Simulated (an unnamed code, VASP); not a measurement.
# GaP in two plane-wave programs, part 2 of 2

Aim: how closely do two programs agree when they are given the same cell, functional and k mesh? The cell is taken from a series of runs on this material, whose earlier steps may have relaxed, scaled, displaced or heated it; both programs get it as it stands.

VASP 6.6.1 and the unnamed code.

So far: Set-up; VASP: zone-centre phonons, RPBE.

### 3. The unnamed code: zone-centre phonons, RPBE

Level of this step: the unnamed code beside VASP: Kohn-Sham DFT, plane waves, RPBE (unnamed code).

The unnamed code runs on its default PAW (the set named soft_2) files.

The same cell, functional and mesh now go to the unnamed code, which takes its cutoff from its data sets.

The input, input.yaml:

```yaml
crystal:
  lattice:
    - [0.0, 2.7774910098, 2.7774910098]
    - [2.7774910098, 0.0, 2.7774910098]
    - [2.7774910098, 2.7774910098, 0.0]
  atoms:
    - { symbol: Ga, position: [0.0, 0.0, 0.0] }
    - { symbol: P, position: [0.25, 0.25, 0.25] }
kpoints:
  mp_grid: { grid: [8, 8, 8] }
hamiltonian:
  xc: rpbe
scf:
  occupations: { method: fixed }
output:
  eigenvalues: true
phonons:
  method: dfpt
  dielectric: true
  rigid_motions: translations
```

Run with:

```sh
dft run input.yaml --threads 4 --pin off --max-ram 7168MiB --backend cpu --events-out ev --progress --plain --runs-dir out
```

Numbers of over 12 decimals in the logs are rounded to 6 here.

The log of the run:

```text
Engine: dft, aarch64-unknown-linux-gnu
Pseudopotentials: kind: paw
Pseudopotential: Ga, paw, valence charge 13, recommended cutoff 420 eV (normal), Ga.paw
Pseudopotential: P, paw, valence charge 5, recommended cutoff 420 eV (normal), P.paw
Functional definition: RPBE
  parameter kappa = 0.804
  parameter beta = 0.066725
  exchange = rpbe_x(kappa = kappa, mu = beta*pi^2/3)
  correlation = pbe_c(beta = beta)
Crystal: 2 atoms, lattice volume = 42.854 Å³
Basis set: ecut = 420 eV, 869 PW (Γ), exchange–correlation on 54×54×54 points (8 copies of the dense FFT grid, shifted against one another)
Bands: 13, of which v1, the nominal top of the filled ones, is band 9 counted from 1 (8 counted from 0)
Symmetry: 24 space group operations
k-points: 95 of 512 (irreducible under 4 space group operations, time reversal used)
Non-local potential: Ga, projectors of the file, l = 0: 2, l = 1: 2, l = 2: 3, l = 3: 1
Non-local potential: P, projectors of the file, l = 0: 2, l = 1: 2, l = 2: 2
PAW form: soft (Blöchl's): semilocal exchange-correlation on the pseudo side does not see the compensation charge
PAW frozen core: Ga, regenerated for the run's functional, and the local potential with it (the file was generated under x = pbe(κ = 0.804, μ = 0.219515), c = pbe(β = 0.066725))
PAW frozen core: P, regenerated for the run's functional, and the local potential with it (the file was generated under x = pbe(κ = 0.804, μ = 0.219515), c = pbe(β = 0.066725))
PAW one-centre angular grid: Ga, 590 points (default); XC on 64 Gauss nodes
PAW one-centre angular grid: P, 110 points (default); XC on 64 Gauss nodes
Initial density: superposition of atomic densities (neutral atoms: chi_scale 0, normalization atom), corrected by the library's trained network
Initial wavefunctions: pseudopotential atomic-orbital guess
Functional: x = rpbe, c = pbe(β = 0.066725)
SCF iter   1: F=—  HF=-4548.404693 eV  |F-HF|=—  |Δ(HF+E_count)|=         —  Δρ=3.24e-3  dr2=1.89e-3  ethr=1.77e-3  ⟨swp⟩=5.0  Hψ=6517  notcnv=0  defer=174
preconditioner: auto → none  [insulator: Δε(μ)=1.496 eV  Ē_g=15.336 eV  n_scr=14 (ndim 8)  ℏωp=24.1 eV  f_vac=0.021  ε∞_Penn≈3.5]
SCF iter   2: F=—  HF=-4548.403680 eV  |F-HF|=—  |Δ(HF+E_count)|=   1.01e-3  Δρ=1.17e-3  dr2=6.23e-4  ethr=1.05e-5  ⟨swp⟩=2.6  Hψ=3115  notcnv=0  defer=185
SCF iter   3: F=—  HF=-4548.403362 eV  |F-HF|=—  |Δ(HF+E_count)|=   3.19e-4  Δρ=5.25e-4  dr2=7.89e-5  ethr=3.46e-6  ⟨swp⟩=2.0  Hψ=2292  notcnv=0  defer=180
SCF iter   4: F=—  HF=-4548.403377 eV  |F-HF|=—  |Δ(HF+E_count)|=   1.51e-5  Δρ=1.67e-4  dr2=5.65e-6  ethr=4.39e-7  ⟨swp⟩=2.1  Hψ=1882  notcnv=0  defer=175
SCF iter   5: F=—  HF=-4548.403379 eV  |F-HF|=—  |Δ(HF+E_count)|=   2.24e-6  Δρ=5.81e-5  dr2=7.83e-7  ethr=3.14e-8  ⟨swp⟩=2.0  Hψ=2064  notcnv=0  defer=150
SCF iter   6: F=—  HF=-4548.403377 eV  |F-HF|=—  |Δ(HF+E_count)|=   1.53e-6  Δρ=7.35e-6  dr2=1.76e-8  ethr=4.35e-9  ⟨swp⟩=2.0  Hψ=2087  notcnv=0  defer=151
SCF iter   7: F=—  HF=-4548.403378 eV  |F-HF|=—  |Δ(HF+E_count)|=   9.00e-8  Δρ=1.68e-6  dr2=5.83e-10  ethr=9.80e-11  ⟨swp⟩=2.8  Hψ=2189  notcnv=0  defer=152
SCF iter   8: F=-4548.403378 eV  HF=-4548.403378 eV  |F-HF|=2.82e-11  |Δ(HF+E_count)|=   6.45e-9  Δρ=1.05e-7  dr2=4.23e-12  ethr=1.00e-12  ⟨swp⟩=11.0  Hψ=9114  notcnv=0
SCF 1 converged in 8 iterations: F = -4548.403378 eV  dr2 = 4.23e-12
  greatest PAW one-centre occupation: 0.994 electrons in one spin orbital (limit 2), on the Ga atom at site 0 (counted from 0), in its partial waves of l = 2
DFPT response loops at Γ: preconditioner auto → none (the input reference at scf.mixing.eps_inf says where Resta's filter doesn't serve); β = 0.50; Broyden in place of MSR1
── the response to a field inside a basis, on 10×10×10 k-points: an SCF that follows is theirs, and a resumed run solves both again ──
Bands: 10, of which v1, the nominal top of the filled ones, is band 9 counted from 1 (8 counted from 0)
k-points: 110
Initial density: handed on by an earlier stage of this run
Initial wavefunctions: pseudopotential atomic-orbital guess (no wavefunctions were taken with the density)
Eigensolver: Dense (110 Hₖ)
SCF iter   1: F=—  HF=-4548.404141 eV  |F-HF|=—  |Δ(HF+E_count)|=         —  Δρ=2.00e-4  dr2=1.14e-5  ethr=1.00e-1
preconditioner: auto → none  [insulator: Δε(μ)=1.599 eV  Ē_g=13.009 eV  n_scr=14 (ndim 8)  ℏωp=24.1 eV  f_vac=0.018  ε∞_Penn≈4.4]
SCF iter   2: F=—  HF=-4548.404139 eV  |F-HF|=—  |Δ(HF+E_count)|=   1.65e-6  Δρ=1.56e-4  dr2=4.54e-6  ethr=6.32e-8
SCF iter   3: F=—  HF=-4548.404141 eV  |F-HF|=—  |Δ(HF+E_count)|=   1.54e-6  Δρ=1.89e-5  dr2=1.56e-7  ethr=2.52e-8
SCF iter   4: F=-4548.404141 eV  HF=-4548.404141 eV  |F-HF|=7.07e-8  |Δ(HF+E_count)|=   2.13e-7  Δρ=1.15e-5  dr2=5.58e-8  ethr=8.68e-10
SCF 1 converged in 4 iterations: F = -4548.404141 eV  dr2 = 5.58e-8
DFPT response loops at Γ: mixed as the last ones told, above
WARN: field response: ε∞ stands inside a basis, on 10×10×10 points; the force constants stand on the 8×8×8 k-mesh, whose period is 10.45 times the interband length at k = (0.0000, 0.0000, 0.0000), direct gap 1.493 eV, under 14: take them and everything formed from them as unconverged, and compare with a denser kpoints.mp_grid
SCF converged after 8 iterations
Free energy (F): -4548.403378 eV
Harris-Foulkes:  -4548.403378 eV  (|F-HF|=2.82e-11)
Internal energy: -4548.403378 eV  (E = F + TS)
E sigma→0 (E₀):  -4548.403378 eV
Fermi energy:    6.483713 eV
--- Per-component energies (eV) ---
  E_band       = -66.335239
  E_kinetic    = 184.517717
  E_local      = -2237.853753  (includes V_loc(G=0)·N_el)
  E_nonlocal   = 458.074565
  E_hartree    = 1032.445615
  E_xc         = -130.054049
  E_vxc        = -117.635927  (∫ρ·V_xc dr)
  E_paw        = -2567.422945  (= ΣΔE_a)
  E_vpaw       = -418.328916  (= ΣTr[D̂ρ^β])
  E_aug_tail   = -0.000115  (compensation charges beyond the density's cutoff)
  E_ewald      = -1287.955792
  E_core_change = -0.154620  (= ΣΔE_core)
  E_smearing   = -0.000000  (= −TS)
  E_closure    = 0.000000  (closes the sum)
  Σ components = -4548.403378   (vs F -4548.403378, Δ=0.00e0)
--- Band table (eV; the first three rows and the last of 95) ---
  k-point 0: bands = [... 5 lower, -5.5663, 6.4837, 6.4837, 6.4837, 7.9767, 10.4181, 10.4181, 10.4181]
  k-point 1: bands = [... 5 lower, -5.3792, 4.8891, 6.2756, 6.2756, 8.7119, 10.7417, 10.7417, 10.9071]
  k-point 2: bands = [... 5 lower, -4.8501, 2.7645, 5.8766, 5.8766, 8.5351, 11.2297, 11.2297, 12.6530]
  k-point 94: bands = [... 5 lower, -2.7991, 0.2164, 3.1995, 3.3618, 11.1416, 11.2583, 12.4911, 12.7330]
--- Phonons (Γ-DFPT): 2 representative perturbations + reference, on 95 of 512 k-points (Σ response iterations 6) ---
  k mesh reduced under 4 symmetry operations, with k and −k counted as one. Each operation leaves every solved perturbation unchanged. A smaller set is not considered because the run solves the response to a homogeneous field
  ASR residual: 3.203e-5 → 0.000e0 eV/Å²; symmetrization residual: 1.255e-6 eV/Å²
  ASR residual per site (eV/Å²): 9.72e-6 3.20e-5
  Γ frequencies (cm⁻¹): 0.00 0.00 0.00 336.24 336.24 336.24
  ε∞ (high-frequency dielectric tensor):
       10.541356    -0.000000     0.000000
       -0.000000    10.541356     0.000000
        0.000000     0.000000    10.541356
  ε⁰ (static dielectric tensor: ions relaxed, cell fixed):
       12.948841    -0.000000     0.000000
       -0.000000    12.948841     0.000000
        0.000000     0.000000    12.948841
  ε⁰ − ε∞ (ionic part):
        2.407486     0.000000    -0.000000
        0.000000     2.407486     0.000000
       -0.000000     0.000000     2.407486
  softest optical mode at Γ: 336.24 cm⁻¹; the repairs (sum rule, projections) moved no ω² at Γ by more than (0.59 cm⁻¹)²
  Born effective charges Z* (e; rows j = field, columns β = displacement):
    site 0:
         2.25471   -0.00000   -0.00000
         0.00000    2.25471    0.00000
        -0.00000    0.00000    2.25471
    site 1:
        -2.25471    0.00000    0.00000
        -0.00000   -2.25471   -0.00000
         0.00000   -0.00000   -2.25471
  Z* charge neutrality: 4.878e-4 e pre-enforcement
  solved inside a basis spanned on kpoints, on 10×10×10 k-points transformed towards the longest dipole: ε∞ is read to err by 2.9e-2, Z* by 1.4e-2 e (field_mesh: kpoints solves on kpoints); Z* is corrected for what the basis lacks
  optical modes at Γ without the LO–TO term, one row a degenerate level:
      ω (cm⁻¹)  modes    IR ((D/Å)²/amu)
        336.24      3            16.4063
  optical modes at Γ + LO–TO along q̂ = [1.0000, 0.0000, 0.0000]:
      ω (cm⁻¹)  modes    IR ((D/Å)²/amu)
        336.24      2            10.9375
        372.66      1             5.4688
  optical modes at Γ + LO–TO along q̂ = [0.0000, 1.0000, 0.0000]:
      ω (cm⁻¹)  modes    IR ((D/Å)²/amu)
        336.24      2            10.9375
        372.66      1             5.4688
  optical modes at Γ + LO–TO along q̂ = [0.0000, 0.0000, 1.0000]:
      ω (cm⁻¹)  modes    IR ((D/Å)²/amu)
        336.24      2            10.9375
        372.66      1             5.4688
```

It took 13 s on 4 threads of Arm Neoverse V2, shared host; peak memory 0.56 GiB.

In the SCF lines HF is the Harris–Foulkes energy and dr2 the Hartree energy of the density residual, in eV; the loop may stop once dr2 is under the threshold and the program's other checks hold. Hψ counts applications of the Hamiltonian.

### 4. Comparison

Known differences besides the potentials themselves: fixed occupations in the unnamed code, narrow Gaussian smearing in VASP; VASP's response is taken on the typed mesh, the unnamed code refines its own for the field response alone; the cutoff is 420 eV in the unnamed code and 500 eV in VASP; the unnamed code makes its cores anew for this functional, VASP keeps those of its PBE data sets. Total energies have different zeros and are not compared.

Both answers:

| quantity | unnamed code | VASP | difference |
| --- | --- | --- | --- |
| ε∞ xx | 10.54 | 11.54 | -8.68 % |
| ε∞ yy | 10.54 | 11.54 | -8.68 % |
| ε∞ zz | 10.54 | 11.54 | -8.68 % |
| Born charge of Ga1 (mean of the diagonal) (e) | 2.25 | 2.33 | -0.08 |
| Born charge of P2 (mean of the diagonal) (e) | -2.25 | -2.33 | +0.08 |
| optical mode 1 to 3 (cm⁻¹) | 336.2 | 334.6 | +0.48 % |

Modes are paired by rising frequency, not by their patterns, so a pair may set unlike modes beside each other; they are those without the splitting of longitudinal modes.

### 5. Outcome

| Quantity | Value |
| --- | --- |
| difference in ε∞ xx (zone-centre phonons, RPBE) | -8.7 % |

**Reading.** The difference in ε∞ xx is -8.7 % (zone-centre phonons, RPBE), beyond the 5 % picked in this series as the mark of a large difference. What causes the difference of the zone-centre phonons, RPBE pair stays open here. Such differences can come from data sets, numerical settings and the points named under the comparisons, not from the functional's error against experiment.

### Correction: too coarse a k mesh for the dielectric tensor

The run discussed here is from an earlier part, so its input isn't shown above.

The dielectric tensor of VASP's phonon run of GaP at RPBE comes from a 8×8×8 mesh. It converges far more slowly with the k mesh than the energy does, because the transitions with the least energy weigh most and often lie in a small part of the zone. VASP doesn't warn of that, so only denser meshes can show it.

The rerun has a denser mesh (without the modes, to save time). Changes to INCAR:

```diff
-IBRION = 8
```

KPOINTS:

```
Automatic mesh
0
Gamma
24 24 24
0 0 0
```

VASP rounds the bands to 16 for these ranks. Before and after:

| run | k mesh | ε∞ xx | Born charge xx of the first Ga (e) | Born charge xx of the first P (e) |
| --- | --- | --- | --- | --- |
| first run | 8×8×8 | 11.543 | 2.332 | -2.332 |
| the same again | 8×8×8 | 11.543 | 2.332 | -2.332 |
| test | 12×12×12 | 10.689 | 2.282 | -2.282 |
| test | 16×16×16 | 10.574 | 2.277 | -2.277 |
| rerun | 24×24×24 | 10.552 | 2.277 | -2.277 |

The last two rows agree within 0.023 in ε∞ and 0.001 e, so these results are converged in this setting to about that. The first run was on 2 MPI ranks of Intel Xeon Platinum 8259CL at 2.50GHz (Skylake/Cascade Lake), shared host. The new runs used another build of VASP 6.6.1, on 16 MPI ranks of AMD EPYC (Zen 3) in a virtual machine, shared host.

ε∞ xx goes from 11.543 to 10.552 (-8.6 %), the Born charge xx of the first Ga goes from 2.332 to 2.277 e (-2.4 %) and the Born charge xx of the first P goes from -2.332 to -2.277 e (-2.4 %). The new values replace the first ones. The other numbers above are still those of the first settings.

Beside the unnamed code, whose run is unchanged and keeps its own mesh (differences are the unnamed code less VASP):

| quantity | unnamed code | VASP, first | VASP, rerun | difference, first | difference, rerun |
| --- | --- | --- | --- | --- | --- |
| ε∞ xx | 10.541 | 11.543 | 10.552 | -1.001 | -0.011 |
| mean Born charge of the first Ga (e) | 2.255 | 2.332 | 2.277 | -0.077 | -0.022 |
| mean Born charge of the first P (e) | -2.255 | -2.332 | -2.277 | +0.077 | +0.022 |

The rerun lies closer to the unnamed code in every row, so VASP's set-up was at least part of the first difference there.

[Lines on the potential files, build, host, timing and source positions are cut from VASP's logs without a mark.]

[Logs are printed without paths, hosts, clocks, repeated set-up lines and the standing remarks that a program may print on its own settings, such as how far it seeks lower states.]

[Hosts, paths, dates, database ids (printed as entryN), source tags and the programs' standing remarks are cut or masked in the printed files.]
